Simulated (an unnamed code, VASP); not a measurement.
# HfTe2: VASP beside the unnamed code

Aim: how closely do two programs agree when they are given the same cell, functional and k mesh? The cell is taken from a series of runs on this material, whose earlier steps may have relaxed, scaled, displaced or heated it; both programs get it as it stands.

Program: the unnamed code. Level of theory: plane waves, with VASP 6.6.1 beside it; LDA. Results are calculated unless marked as measured.

## 1. Starting point

The cell holds 3 atoms: 1 Hf and 2 Te. Cell: a = 3.802 Å, b = 3.830 Å, c = 31.000 Å, α = 90.0°, β = 90.0°, γ = 119.8°. Vacuum lies along c.

## 2. The unnamed code: zone-centre phonons, LDA

The unnamed code runs on its PAW soft_1 files.

Second derivatives magnify differences that forces hide, and they need a tight electronic threshold.

Input file input.yaml:

```yaml
crystal:
  lattice:
    - [3.8019208911, 0.0, 0.0]
    - [-1.9009604455, 3.3254856756, 0.0]
    - [0.0, 0.0, 31.0]
  atoms:
    - { symbol: Hf, position: [0.3341755933, 0.6683511865, 0.3225806452] }
    - { symbol: Te, position: [0.6662455367, 0.3324910734, 0.3814473884] }
    - { symbol: Te, position: [0.6662455367, 0.3324910734, 0.2637139019] }
  periodic: [true, true, false]
kpoints:
  mp_grid: { grid: [12, 12, 1] }
hamiltonian:
  xc: lda
  pseudopotentials: { kind: paw, paw: { folder: soft_1 }, xc_functional: pbe }
scf:
  occupations: { method: gaussian, width: 0.02 }
output:
  eigenvalues: true
phonons:
  method: dfpt
```

Started as:

```sh
$ dft run input.yaml --threads 4 --pin off --max-ram 16384MiB --backend cpu --events-out ev --progress --plain --runs-dir out
```

Numbers of over 12 decimals in the logs are rounded to 6 here.

The log of the run:

```text
Warning: crystal.symmetry: narrowed to the stabiliser of the run's FFT grids — unitary ops 4 → 2. A phonons.method: dfpt run fills in the rows of the dynamical matrix that it does not solve by its symmetry operations, which is exact only for operations that map its FFT grids onto themselves: filled in by any other, the frequencies could depend on the order in which like atoms are typed, or, by more than the grids' own error, on where the crystal sits among the grids' points. Excluded: 2 operations. The run can therefore solve more perturbations, solve them on more k-points, or both, and cost more. [rest of the remark cut]
Engine: dft, aarch64-unknown-linux-gnu
Pseudopotentials: kind: paw
Pseudopotential: Hf, paw, valence charge 26, recommended cutoff 420 eV (normal), soft_1/Hf.paw
Pseudopotential: Te, paw, valence charge 16, recommended cutoff 420 eV (normal), soft_1/Te.paw
Functional definition: SPW92
  exchange = slater_x
  correlation = pw_c
Crystal: 3 atoms, lattice volume = 391.940 Å³
Basis set: ecut = 420 eV, 7659 PW (Γ), exchange–correlation on 54×54×432 points (8 copies of the dense FFT grid, shifted against one another)
Bands: 35, of which v1, the nominal top of the filled ones, is band 29 counted from 1 (28 counted from 0)
Symmetry: 4 space group operations
k-points: 43 of 144 (irreducible under 2 space group operations, time reversal used)
Non-local potential: Hf, projectors of the file, l = 0: 3, l = 1: 2, l = 2: 2, l = 3: 3
Non-local potential: Te, projectors of the file, l = 0: 2, l = 1: 2, l = 2: 2, l = 3: 1
PAW form: soft (Blöchl's): semilocal exchange-correlation on the pseudo side does not see the compensation charge
PAW frozen core: Hf, regenerated for the run's functional, and the local potential with it (the file was generated under x = pbe(κ = 0.804, μ = 0.219515), c = pbe(β = 0.066725))
PAW frozen core: Te, regenerated for the run's functional, and the local potential with it (the file was generated under x = pbe(κ = 0.804, μ = 0.219515), c = pbe(β = 0.066725))
PAW one-centre angular grid: Hf, 590 points (default); XC on 64 Gauss nodes
PAW one-centre angular grid: Te, 590 points (default); XC on 64 Gauss nodes
Initial density: superposition of atomic densities (neutral atoms: chi_scale 0, normalization atom)
Initial wavefunctions: pseudopotential atomic-orbital guess
Functional: x = slater, c = lda
iter 1 solved again at ethr=1.92e-3 eV; its pass at ethr=3.10e-3 eV (dr2=1.12e0 eV) is discarded
SCF iter   1: F=—  HF=-29134.205222 eV  |F-HF|=—  |Δ(HF+E_count)|=         —  Δρ=1.40e-2  dr2=1.12e0  ethr=1.92e-3  ⟨swp⟩=1.7  Hψ=11809  notcnv=0
preconditioner: auto → Resta (q_TF=auto, 1.984 Å⁻¹)  ε∞=1.9  [insulator: Δε(μ)=0.370 eV  Ē_g=11.140 eV  σ=0.020 eV  W_gap=1.00  n_scr=48 (ndim 8)  ℏωp=10.3 eV  f_vac=0.750  D(μ)=0.00/eV (n_scr^D=0)  ε∞_Penn≈1.9  vacuum switching on, ρ_ref=9.0e-3 e/Å³]
SCF iter   2: F=—  HF=-29133.882060 eV  |F-HF|=—  |Δ(HF+E_count)|=   3.23e-1  Δρ=6.20e-3  dr2=1.59e-1  ethr=1.92e-3  ⟨swp⟩=3.7  Hψ=2787  notcnv=0  defer=3
SCF iter   3: F=—  HF=-29133.871099 eV  |F-HF|=—  |Δ(HF+E_count)|=   1.10e-2  Δρ=3.16e-3  dr2=1.49e-1  ethr=2.73e-4  ⟨swp⟩=5.4  Hψ=4079  notcnv=0  defer=3
SCF iter   4: F=—  HF=-29133.847984 eV  |F-HF|=—  |Δ(HF+E_count)|=   2.31e-2  Δρ=1.46e-3  dr2=1.38e-2  ethr=2.57e-4  ⟨swp⟩=4.8  Hψ=3087  notcnv=0  defer=14
SCF iter   5: F=—  HF=-29133.846378 eV  |F-HF|=—  |Δ(HF+E_count)|=   1.61e-3  Δρ=4.04e-4  dr2=4.42e-4  ethr=2.38e-5  ⟨swp⟩=3.1  Hψ=2761  notcnv=0  defer=30
SCF iter   6: F=—  HF=-29133.846432 eV  |F-HF|=—  |Δ(HF+E_count)|=   5.37e-5  Δρ=1.59e-4  dr2=5.83e-5  ethr=7.62e-7  ⟨swp⟩=3.3  Hψ=3241  notcnv=0  defer=30
SCF iter   7: F=—  HF=-29133.846428 eV  |F-HF|=—  |Δ(HF+E_count)|=   3.41e-6  Δρ=9.73e-5  dr2=2.91e-5  ethr=1.01e-7  ⟨swp⟩=3.1  Hψ=3279  notcnv=0  defer=30
SCF iter   8: F=—  HF=-29133.846414 eV  |F-HF|=—  |Δ(HF+E_count)|=   1.39e-5  Δρ=3.70e-5  dr2=4.06e-6  ethr=5.01e-8  ⟨swp⟩=2.8  Hψ=3016  notcnv=0  defer=30
SCF iter   9: F=—  HF=-29133.846494 eV  |F-HF|=—  |Δ(HF+E_count)|=   7.98e-5  Δρ=4.88e-6  dr2=1.12e-7  ethr=7.01e-9  ⟨swp⟩=3.0  Hψ=3108  notcnv=0  defer=30
SCF iter  10: F=—  HF=-29133.846494 eV  |F-HF|=—  |Δ(HF+E_count)|=   2.85e-8  Δρ=2.23e-6  dr2=2.27e-8  ethr=1.93e-10  ⟨swp⟩=3.4  Hψ=3448  notcnv=0  defer=30
SCF iter  11: F=—  HF=-29133.846494 eV  |F-HF|=—  |Δ(HF+E_count)|=   5.87e-9  Δρ=5.25e-7  dr2=2.05e-9  ethr=3.91e-11  ⟨swp⟩=3.0  Hψ=3051  notcnv=0  defer=30
SCF iter  12: F=—  HF=-29133.846494 eV  |F-HF|=—  |Δ(HF+E_count)|=  4.80e-10  Δρ=2.40e-7  dr2=6.87e-10  ethr=3.53e-12  ⟨swp⟩=3.8  Hψ=3506  notcnv=0  defer=30
SCF iter  13: F=—  HF=-29133.846494 eV  |F-HF|=—  |Δ(HF+E_count)|=  6.18e-11  Δρ=8.95e-8  dr2=9.37e-11  ethr=1.18e-12  ⟨swp⟩=3.2  Hψ=2821  notcnv=0  defer=30
SCF iter  14: F=-29133.846494 eV  HF=-29133.846494 eV  |F-HF|=7.28e-12  |Δ(HF+E_count)|=  3.27e-11  Δρ=2.69e-8  dr2=3.42e-12  ethr=1.00e-12  ⟨swp⟩=15.3  Hψ=11507  notcnv=0
SCF 1 converged in 14 iterations: F = -29133.846494 eV  dr2 = 3.42e-12
  Residual-converged pass: ⟨swp⟩=1.2  Hψ=1689  notcnv=0  max |occ|·‖R‖ = 7.0e-9 eV (tolerance 1.0e-8 eV)  dr2=3.42e-12  dr2_onsite=1.40e-12  max |Δocc| = 5.3e-15
  greatest PAW one-centre occupation: 0.999 electrons in one spin orbital (limit 2), on the Te atom at site 2 (counted from 0), in its partial waves of l = 2
DFPT response loops at Γ: preconditioner auto → none (partly filled bands, converged f_vac=0.755); β = 0.50; Broyden in place of MSR1
SCF converged after 14 iterations
Free energy (F): -29133.846494 eV
Harris-Foulkes:  -29133.846494 eV  (|F-HF|=7.28e-12)
Internal energy: -29133.846494 eV  (E = F + TS)
E sigma→0 (E₀):  -29133.846494 eV
Entropy (-TS):   -0.000000 eV (-0.000 meV/atom)
Fermi energy:    -5.500674 eV
--- Per-component energies (eV) ---
  E_band       = -1584.369067
  E_kinetic    = 756.082603
  E_local      = -157053.079729  (includes V_loc(G=0)·N_el)
  E_nonlocal   = 218.026223
  E_hartree    = 77910.454399
  E_xc         = -507.527250
  E_vxc        = -459.152331  (∫ρ·V_xc dr)
  E_paw        = -16494.369592  (= ΣΔE_a)
  E_vpaw       = -867.154556  (= ΣTr[D̂ρ^β])
  E_aug_tail   = 0.000264  (compensation charges beyond the density's cutoff)
  E_ewald      = 66032.752217
  E_core_change = 3.814372  (= ΣΔE_core)
  E_smearing   = -0.000000  (= −TS)
  E_closure    = 0.000000  (closes the sum)
  Σ components = -29133.846494   (vs F -29133.846494, Δ=0.00e0)
--- Band table (eV; the first three rows and the last of 43) ---
  k-point 0: bands = [... 25 lower, -6.5376, -6.5161, -5.6352, -5.5509, -4.3031, -2.1399, -2.1272, -2.0159, ... 2 higher]
  k-point 1: bands = [... 25 lower, -6.6281, -6.4862, -5.7528, -5.6997, -4.3600, -2.3337, -2.2802, -2.0111, ... 2 higher]
  k-point 2: bands = [... 25 lower, -7.0069, -6.3490, -6.0452, -6.0186, -4.5979, -2.6413, -2.3368, -2.2309, ... 2 higher]
  k-point 42: bands = [... 25 lower, -8.2938, -7.6571, -7.5826, -6.2326, -4.7927, -2.6443, -2.1831, -1.8517, ... 2 higher]
--- Phonons (Γ-DFPT): 9 representative perturbations + reference, on 43 of 144 k-points (Σ response iterations 39) ---
  ASR residual: 1.791e-4 → 0.000e0 eV/Å²; symmetrization residual: 4.521e-5 eV/Å²
  The last average, over the group as it would stand without the narrowing to the FFT grids, took up to 1.037e-5 eV/Å² of the zone centre's force constants
  ASR residual per site (eV/Å²): 9.43e-5 1.79e-4 1.58e-4
  Γ frequencies (cm⁻¹): 0.00 0.00 0.00 57.12 59.95 123.42 128.76 159.89 181.22
  non-analytic LO–TO correction: not included (Born effective charges unavailable; polar crystals: no LO–TO splitting at Γ)
```

The job ended after 2.9 min (4 threads of Arm Neoverse V2, shared host; peak memory 2 GiB).

In the SCF lines HF is the Harris–Foulkes energy and dr2 the Hartree energy of the density residual, in eV; the loop may stop once dr2 is under the threshold and the program's other checks hold. Hψ counts applications of the Hamiltonian.

(Continued in part 2 of 3.)

[Lines on the potential files, build, host, timing and source positions are cut from VASP's logs without a mark.]

[Logs are printed without paths, hosts, clocks, repeated set-up lines and the standing remarks that a program may print on its own settings, such as how far it seeks lower states.]

[Hosts, paths, dates, database ids (printed as entryN), source tags and the programs' standing remarks are cut or masked in the printed files.]

[VASP runs that did not converge can be left out without a line of their own.]
